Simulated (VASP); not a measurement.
# MgBe2S3 (P4/mmm) in VASP: notebook

Runs on MgBe2S3. Level: PBE. Tasks: single point, relaxation of cell and atoms.

Everything below comes from runs of VASP 6.6.1. Logs are shortened: lines on timing, memory, paths and dates and some standing lists are left out, and cuts for length are marked.

**1. The cell of the first run**

The structure is tetragonal, space group P4/mmm (No. 123). The conventional cell has a = 3.852 Å, b = 3.852 Å, c = 8.482 Å, α = 90.00°, β = 90.00°, γ = 90.00°. Mg (site symmetry 4/mmm) has 8 S at 2.93 Å and 4 Mg at 3.85 Å within 3.9 Å. Be (site symmetry mmm) has 2 S at 1.93 Å within 2.6 Å. Within 3.0 Å of S (site symmetry 4mm) lie 1 S at 2.17 Å and 4 Mg at 2.93 Å. S (site symmetry 4/mmm) has 4 Be at 1.93 Å within 2.6 Å.

The cell was built from a structure type or drawn by symmetry, and may not be a known phase.

**2. Single point, PBE**

The input, INCAR:

```
SYSTEM = MgBe2S3
PREC = Accurate ; ENCUT = 600
EDIFF = 1E-6 ; ISMEAR = 0
SIGMA = 0.1 ; LREAL = .FALSE.
LASPH = .TRUE. ; NELM = 120
ALGO = Normal ; ISIF = 2
LWAVE = .FALSE. ; LCHARG = .TRUE.
GGA = PE ; LELF = .TRUE.
LVHAR = .TRUE. ; NBANDS = 25
GGA_COMPAT = .FALSE.
```

The input, KPOINTS:

```
regular mesh
0
G
  10 10 6
  0 0 0
```

The input, POSCAR:

```
MgBe2S3
1.0
    3.8518260999      0.0000000000      0.0000000000
    0.0000000000      3.8518260999      0.0000000000
    0.0000000000      0.0000000000      8.4823049548
Mg Be S
1 2 3
Direct
    0.0000000000      0.0000000000      0.0000000000
    0.5000000000      0.0000000000      0.5000000000
    0.0000000000      0.5000000000      0.5000000000
    0.5000000000      0.5000000000      0.8718011488
    0.5000000000      0.5000000000      0.1281988512
    0.5000000000      0.5000000000      0.5000000000
```

Potentials or basis: VASP PAW PBE potentials, release 64 (Mg_sv, Be, S).

Run with:

```
$ cat potpaw_PBE.64/Mg_sv/POTCAR potpaw_PBE.64/Be/POTCAR potpaw_PBE.64/S/POTCAR > POTCAR
$ mpirun -np 1 vasp_std > vasp.out
```

OUTCAR:

```text
SYSTEM = MgBe2S3
   PREC = Accurate
   ENCUT = 600
   EDIFF = 1E-6
   ISMEAR = 0
   LREAL = .FALSE.
   LASPH = .TRUE.
   NELM = 120
   ISIF = 2
   GGA = PE

 ion  position               nearest neighbor table
   1  0.000  0.000  0.000-
   2  0.500  0.000  0.500-   6 1.93   6 1.93
   3  0.000  0.500  0.500-   6 1.93   6 1.93
   4  0.500  0.500  0.872-   5 2.17
   5  0.500  0.500  0.128-   4 2.17
   6  0.500  0.500  0.500-   2 1.93   3 1.93   2 1.93   3 1.93

  LATTYP: Found a simple tetragonal cell.
 ALAT       =     3.8518260999
 C/A-ratio  =     2.2021515860

  Lattice vectors:

 A1 = (   3.8518260999,   0.0000000000,   0.0000000000)
 A2 = (   0.0000000000,   3.8518260999,   0.0000000000)
 A3 = (   0.0000000000,   0.0000000000,   8.4823049548)

Analysis of symmetry for initial positions (statically):
=====================================================================
 Subroutine PRICEL returns:
 Original cell was already a primitive cell.

 Routine SETGRP: Setting up the symmetry group for a
 simple tetragonal supercell.

 Subroutine GETGRP returns: Found 16 space group operations
 (whereof 16 operations were pure point group operations)
 out of a pool of 16 trial point group operations.

The static configuration has the point symmetry D_4h.

Analysis of symmetry for dynamics (positions and initial velocities):
=====================================================================
 Subroutine PRICEL returns:
 Original cell was already a primitive cell.

 Routine SETGRP: Setting up the symmetry group for a
 simple tetragonal supercell.

 Subroutine GETGRP returns: Found 16 space group operations
 (whereof 16 operations were pure point group operations)
 out of a pool of 16 trial point group operations.

The dynamic configuration has the point symmetry D_4h.

 Subroutine INISYM returns: Found 16 space group operations
 (whereof 16 operations are pure point group operations),
 and found     1 'primitive' translations

----------------------------------------------------------------------------------------

                                     Primitive cell

  volume of cell :     125.8483

  direct lattice vectors                    reciprocal lattice vectors
     3.851826100  0.000000000  0.000000000     0.259617120  0.000000000  0.000000000
     0.000000000  3.851826100  0.000000000     0.000000000  0.259617120  0.000000000
     0.000000000  0.000000000  8.482304955     0.000000000  0.000000000  0.117892484

  length of vectors
     3.851826100  3.851826100  8.482304955     0.259617120  0.259617120  0.117892484

  position of ions in fractional coordinates (direct lattice)
     0.000000000  0.000000000  0.000000000
     0.500000000  0.000000000  0.500000000
     0.000000000  0.500000000  0.500000000
     0.500000000  0.500000000  0.871801149
     0.500000000  0.500000000  0.128198851
     0.500000000  0.500000000  0.500000000

  ion indices of the primitive-cell ions
   primitive index   ion index
                 1           1
                 2           2
                 3           3
                 4           4
                 5           5
                 6           6

----------------------------------------------------------------------------------------

 KPOINTS: regular mesh

Automatic generation of k-mesh.
 Grid dimensions read from file:
 generate k-points for:   10   10    6

 Generating k-lattice:

  Cartesian coordinates                     Fractional coordinates (reciprocal lattice)
     0.025961712  0.000000000  0.000000000     0.100000000  0.000000000  0.000000000
     0.000000000  0.025961712  0.000000000     0.000000000  0.100000000  0.000000000
     0.000000000  0.000000000  0.019648747     0.000000000  0.000000000  0.166666667

  Length of vectors
     0.025961712  0.025961712  0.019648747

  Shift w.r.t. Gamma in fractional coordinates (k-lattice)
     0.000000000  0.000000000  0.000000000

 Subroutine IBZKPT returns following result:
 ===========================================

 Found     84 irreducible k-points:

 Following reciprocal coordinates:
            Coordinates               Weight
  0.000000  0.000000  0.000000      1.000000
  0.100000  0.000000  0.000000      4.000000
  0.200000  0.000000  0.000000      4.000000
  0.300000  0.000000  0.000000      4.000000
  0.400000  0.000000  0.000000      4.000000
  0.500000  0.000000  0.000000      2.000000
[... 16 lines left out ...]
  0.100000  0.000000  0.166667      8.000000
  0.200000  0.000000  0.166667      8.000000
 [... further k-points ...]
   k-points           NKPTS =     84   k-points in BZ     NKDIM =     84   number of bands    NBANDS=     25
   number of dos      NEDOS =    301   number of ions     NIONS =      6
   total plane-waves  NPLWV =  71680
   dimension x,y,z NGX =    32 NGY =   32 NGZ =   70
   dimension x,y,z NGXF=    64 NGYF=   64 NGZF=  140
   ions per type =               1   2   3
   NGX,Y,Z   is equivalent  to a cutoff of  13.81, 13.81, 13.72 a.u.
   NGXF,Y,Z  is equivalent  to a cutoff of  27.62, 27.62, 27.44 a.u.
 SYSTEM =  MgBe2S3
   PREC   = accura    normal or accurate (medium, high low for compatibility)
   ISTART =      0    job   : 0-new  1-cont  2-samecut
   ICHARG =      2    charge: 1-file 2-atom 10-const
   ISPIN  =      1    spin polarized calculation?
   LNONCOLLINEAR =      F non collinear calculations
   LSORBIT =      F    spin-orbit coupling
   LASPH  =      T    aspherical Exc in radial PAW
   ENCUT  =  600.0 eV  44.10 Ry    6.64 a.u.   7.69  7.69 16.94*2*pi/ulx,y,z
   NELM   =    120;   NELMIN=  2; NELMDL= -5     # of ELM steps
   EDIFF  = 0.1E-05   stopping-criterion for ELM
   LREAL  =      F    real-space projection
   EDIFFG = 0.1E-04   stopping-criterion for IOM
   NSW    =      0    number of steps for IOM
   IBRION =     -1    ionic relax: 0-MD 1-quasi-New 2-CG
   NFREE  =      0    steps in history (QN), initial steepest desc. (CG)
   ISIF   =      2    stress and relaxation
   ISYM   =      2    0-nonsym 1-usesym 2-fastsym
   POTIM  = 0.5000    time-step for ionic-motion
   TEBEG  =    0.0;   TEEND  =   0.0 temperature during run
   PSTRESS=    0.0 pullay stress
   NELECT =      32.0000    total number of electrons
   NUPDOWN=      -1.0000    fix difference up-down
   EMIN   =  10.00;   EMAX   =-10.00  energy-range for DOS
   EFERMI =   0.00;   METHOD = LEGACY
   ISMEAR =     0;   SIGMA  =   0.10  broadening in eV -4-tet -1-fermi 0-gaus
   EFERMI_NEDOS =   21; number of points for ismear=-14 and -15
   IALGO  =     38    algorithm
   IMIX   =      4    mixing-type and parameters
     AMIX     =   0.40;   BMIX     =  1.00
     AMIX_MAG =   1.60;   BMIX_MAG =  1.00
  volume/ion in A,a.u.               =      20.97       141.54
  Fermi-wavevector in a.u.,A,eV,Ry     =   1.037152  1.959933 14.635573  1.075684
  Thomas-Fermi vector in A             =   2.171576
   LORBIT       =      0    0 simple, 1 ext, 2 COOP (PROOUT), +10 PAW based schemes
   GGA     = PE    functional components
   LHFCALC =     F    Hartree Fock is set to
   AEXX    =    0.0000 exact exchange contribution
   IVDW    =     0    specifies the selected vdW correction
   LEPSILON=     F    determine dielectric tensor
   LRPA    =     F    only Hartree local field effects (RPA)
 non-spin polarized calculation
 Gauss-broadening in eV      SIGMA  =   0.10
  energy-cutoff  :      600.00
  volume of cell :      125.85
 maximum number of plane-waves:      4226
 NGX is ok and might be reduce to    32
   NGX = 15   NGY = 15   NGZ = 33

 number of electron      32.0000028 magnetization

 Free energy of the ion-electron system (eV)
  ---------------------------------------------------
  ext. energy  EPLUGINS =         0.00000000
  ---------------------------------------------------
  free energy    TOTEN  =       -19.99887654 eV

  energy without entropy =      -19.98275726  energy(sigma->0) =      -19.99081690

 E-fermi :   3.8684     XC(G=0):  -8.4752

 val. band max:        3.8670357681   @ k =   0.4000   0.1000   0.3333
 cond. band min:       3.8723945075   @ k =   0.3000   0.0000   0.1667
 fundamental gap:      0.0053587394
 Fermi energy:         3.8683606466

 k-point     1 :       0.0000    0.0000    0.0000
  band No.  band energies     occupation
      1     -73.7797      2.00000
      2     -40.5481      2.00000
      3     -40.5399      2.00000
      4     -40.5399      2.00000
      5     -12.5688      2.00000
      6     -11.4988      2.00000
[... 17 lines left out ...]
     24       8.5359      0.00000
     25       9.1345      0.00000

 k-point     2 :       0.1000    0.0000    0.0000
  band No.  band energies     occupation
      1     -73.7797      2.00000
      2     -40.5481      2.00000
      3     -40.5401      2.00000
      4     -40.5399      2.00000
      5     -12.5596      2.00000
      6     -11.4746      2.00000
[... 17 lines left out ...]
     24       8.4532      0.00000
     25       9.0318      0.00000

 k-point     3 :       0.2000    0.0000    0.0000
  band No.  band energies     occupation
      1     -73.7797      2.00000
      2     -40.5481      2.00000
      3     -40.5405      2.00000
      4     -40.5399      2.00000
      5     -12.5355      2.00000
      6     -11.4094      2.00000
[... 552 lines left out ...]
 k-point    23 :       0.1000    0.0000    0.1667
  band No.  band energies     occupation
      1     -73.7797      2.00000
      2     -40.5481      2.00000
      3     -40.5401      2.00000
      4     -40.5399      2.00000
      5     -12.5548      2.00000
      6     -11.4861      2.00000
[... 17 lines left out ...]
     24       8.4460      0.00000
     25       8.6139      0.00000

 k-point    24 :       0.2000    0.0000    0.1667
  band No.  band energies     occupation
      1     -73.7797      2.00000
      2     -40.5481      2.00000
      3     -40.5405      2.00000
      4     -40.5399      2.00000
      5     -12.5311      2.00000
      6     -11.4202      2.00000
[... 17 lines left out ...]
     24       8.2745      0.00000
     25       8.8968      0.00000

 [... further k-points ...]

------------------------ aborting loop because EDIFF is reached ----------------------------------------

  FORCE on cell =-STRESS in cart. coord.  units (eV):
  Direction    XX          YY          ZZ          XY          YZ          ZX
  --------------------------------------------------------------------------------------
  -------------------------------------------------------------------------------------
  Total       -0.0437997     -0.0437997     -0.2134698      0.0000000      0.0000000      0.0000000
  in kB       -0.5576149     -0.5576149     -2.7176893      0.0000000      0.0000000      0.0000000
  external PRESSURE =      -1.2776397 kB  Pullay stress =       0.0000000 kB

 VOLUME and BASIS-vectors are now :
 -----------------------------------------------------------------------------
  energy-cutoff  :      600.00
  volume of cell :      125.85
      direct lattice vectors                 reciprocal lattice vectors
     3.851826100  0.000000000  0.000000000     0.259617120  0.000000000  0.000000000
     0.000000000  3.851826100  0.000000000     0.000000000  0.259617120  0.000000000
     0.000000000  0.000000000  8.482304955     0.000000000  0.000000000  0.117892484

 POSITION                                       TOTAL-FORCE (eV/Angst)
 -----------------------------------------------------------------------------------
      0.00000      0.00000      0.00000         0.000000      0.000000      0.000000
      1.92591      0.00000      4.24115         0.000000      0.000000      0.000000
      0.00000      1.92591      4.24115         0.000000      0.000000      0.000000
      1.92591      1.92591      7.39488         0.000000      0.000000      0.085658
      1.92591      1.92591      1.08742         0.000000     -0.000000     -0.085658
      1.92591      1.92591      4.24115         0.000000      0.000000      0.000000
 -----------------------------------------------------------------------------------
    total drift:                                0.000000     -0.000000      0.000000

  FREE ENERGIE OF THE ION-ELECTRON SYSTEM (eV)
  ---------------------------------------------------
  free  energy   TOTEN  =       -19.9988765433 eV

  energy  without entropy=      -19.9827572592  energy(sigma->0) =      -19.99081690
```

It took 1.8 min on 1 thread of Intel Xeon 6975P-C (Granite Rapids), shared host; peak memory 0.44 GiB.

What came out:

```yaml
Free_energy: -19.9989 eV
Pressure: -0.1 GPa
Largest_force: 0.086 eV/Å
Band_gap_on_the_k_mesh: zero (bands 16 and 17 overlap by 1.17 eV)
```

Forces on the atoms (eV/Å):
```
Mg   0.000  0.000  0.000
Be   0.000  0.000  0.000
Be   0.000  0.000  0.000
S    0.000  0.000  0.086
S    0.000  0.000 -0.086
S    0.000  0.000  0.000
```

Stress tensor (GPa, compression positive):
```
-0.06  0.00  0.00
 0.00 -0.06  0.00
 0.00  0.00 -0.27
```

Caveat: the cutoff is under 1.25 times the usual one of these potentials, so pressure, stress and relaxed cells hold a basis-set (Pulay) error.

**3. Single point, PBE**

INCAR, as its differences from that of step 2:

```diff
@@ -1,3 +1,3 @@
 SYSTEM = MgBe2S3
-PREC = Accurate ; ENCUT = 600
+PREC = Accurate ; ENCUT = 750
 EDIFF = 1E-6 ; ISMEAR = 0
```

KPOINTS is that of step 2.

POSCAR is that of step 2.

Potentials or basis: VASP PAW PBE potentials, release 64 (Mg_sv, Be, S).

Run with:

```
$ cat potpaw_PBE.64/Mg_sv/POTCAR potpaw_PBE.64/Be/POTCAR potpaw_PBE.64/S/POTCAR > POTCAR
$ mpirun -np 1 vasp_std > vasp.out
```

It took 4.2 min on 1 thread of Intel Xeon 6975P-C (Granite Rapids), shared host; peak memory 0.59 GiB.

It converged, with:

* Free energy: -19.9843 eV
* Pressure: -0.2 GPa
* Largest force: 0.087 eV/Å
* Band gap on the k mesh: zero (bands 16 and 17 overlap by 1.17 eV)

Forces in eV/Å, atoms in the order of the input:
```
Mg   0.000  0.000  0.000
Be   0.000  0.000  0.000
Be   0.000  0.000  0.000
S    0.000  0.000  0.087
S    0.000  0.000 -0.087
S    0.000  0.000  0.000
```

Stress tensor (GPa, compression positive):
```
-0.11  0.00  0.00
 0.00 -0.11  0.00
 0.00  0.00 -0.34
```

Levels at points of the mesh, in eV from the Fermi level:
| k point | band 12 | band 13 | band 14 | band 15 | band 16 | band 17 | band 18 | band 19 | band 20 | band 21 |
| --- | --- | --- | --- | --- | --- | --- | --- | --- | --- | --- |
| (0.00, 0.00, 0.00) | -3.77 | -3.77 | -1.45 | -1.16 | -1.16 | -0.45 | 0.78 | 1.91 | 2.18 | 3.57 |
| (0.50, 0.00, 0.00) | -5.16 | -3.47 | -3.33 | -0.88 | 0.39 | 0.55 | 1.07 | 1.64 | 2.15 | 2.51 |
| (0.50, 0.50, 0.00) | -4.95 | -4.71 | -3.27 | -2.70 | -2.70 | -0.37 | 1.03 | 1.03 | 2.36 | 2.59 |
| (0.00, 0.00, 0.50) | -3.78 | -3.78 | -1.43 | -1.12 | -1.12 | -0.75 | 0.80 | 0.87 | 3.24 | 3.36 |
| (0.50, 0.00, 0.50) | -3.71 | -3.48 | -3.08 | -0.85 | -0.24 | 0.38 | 1.07 | 1.31 | 1.77 | 2.36 |
| (0.50, 0.50, 0.50) | -5.53 | -3.36 | -3.26 | -2.51 | -2.51 | -0.47 | 0.57 | 0.57 | 1.39 | 2.97 |

(Continued in part 2 of 2.)

The «fundamental gap» in VASP's log is the distance between the sampled levels on either side of the Fermi energy, which even a metal has on a finite mesh.

A closer look at the VASP input:

There is a fault in the input of one of the VASP runs behind these results (MgBe2S3, PBE, 10×10×6 mesh, Mg_sv). ENCUT = 600 eV leaves little margin over the default cutoff (ENMAX) of the Mg_sv potential. An incomplete basis shows most in the stress, where it acts as a false pressure (Pulay stress), and so also in a relaxed cell. The usual choice for stresses is about 1.3 times the largest ENMAX.

So the calculation was run again with this line in the INCAR, and nothing else changed:

```
ENCUT = 650
```

|  | first run | second run |
| --- | --- | --- |
| pressure (GPa) | -0.13 | -0.17 |
| largest force on an atom (eV/Å) | 0.086 | 0.086 |

Here the changes are small in absolute terms, which could only be known by checking.

Both runs used VASP 6.6.1, the later one in a build with local bug fixes that don't change this comparison. The second took 212 s on one core of an Intel Xeon 6975P-C, on a shared host.
